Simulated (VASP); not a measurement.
Here is a VASP 6.6.1 calculation.

File INCAR:

```
SYSTEM = Ga3AsP2
ALGO = Normal ; EDIFF = 1E-8
ENCUT = 520 ; ISIF = 2
ISMEAR = 0 ; KPAR = 4
LASPH = .True. ; LCALCEPS = .True.
LCHARG = .False. ; LMIXTAU = .True.
LREAL = .False. ; LWAVE = .False.
METAGGA = R2SCAN ; NELM = 100
PREC = Accurate ; SIGMA = 0.01
```

The input KPOINTS:

```
k-points
0
Gamma
  6 6 2
  0 0 0
```

Contents of POSCAR:

```
Ga3AsP2
1.0
    3.9059637242      0.0000000000      0.0000000000
   -1.9529818621      3.3826638115      0.0000000000
    0.0000000000      0.0000000000      9.5621795860
P As Ga
2 1 3
Direct
    0.0000000000      0.0000000000      0.0030602822
    0.3333333333      0.6666666667      0.3305233902
    0.6666666667      0.3333333333      0.6663422599
    0.3333333333      0.6666666667      0.0832499794
    0.6666666667      0.3333333333      0.4103402512
    0.0000000000      0.0000000000      0.7564838371
```

Potentials or basis: VASP PAW PBE potentials, release 64 (P, As, Ga_d).

The run is started by

```bash
$ cat potpaw_PBE.64/P/POTCAR potpaw_PBE.64/As/POTCAR potpaw_PBE.64/Ga_d/POTCAR > POTCAR
$ mpirun -np 4 vasp_std > vasp.out
```

(1) What does it give for the electronic dielectric tensor (diagonal)?

(2) Predict the Born charges (mean of the diagonal).

(3) Estimate the band gap on the k mesh.

## Answers

(1) 9.64, 9.64, 9.69.

(2) P -2.25, -2.26; As -1.96; Ga +2.24, +2.18, +2.05 e.

(3) 1.62 eV (least direct gap 1.70 eV).

Time and hardware: the VASP run behind this (6 atoms in its input) took 43 min of wall time on 4 MPI ranks of Intel Xeon Platinum 8375C (Ice Lake). The host was shared, so the time is rough.

A second look at the settings:

There is a warning in the output of the VASP run above:

```
One or more components of EFIELD_PEAD are too large for comfort. In
all probability, you are too near to the onset of Zener tunneling.
Possible SOLUTIONS:
) Choose a smaller electric field.
) Use a less dense grid of k-points.
```

The finite field is too strong for this gap and k mesh. Near the onset of Zener tunnelling the polarised state is no longer stable, and the response needn't be linear. A weaker field also needs a tight EDIFF, as the signal shrinks with it.

So the calculation was run again with this line in the INCAR, all else as before:

```
EFIELD_PEAD = 0.002 0.002 0.002
```

The warning no longer appears.

|  | first run | second run |
| --- | --- | --- |
| electronic dielectric constant, mean of the diagonal | 9.66 | 9.65 |
| largest Born charge in size, mean of the diagonal (e) | 2.26 | 2.27 |

Here the values hardly move, which could only be known by checking.

Both runs used VASP 6.6.1, the later one in a build with local bug fixes. The second took 40 min on one core of an Intel Xeon 6975P-C, on a shared host.
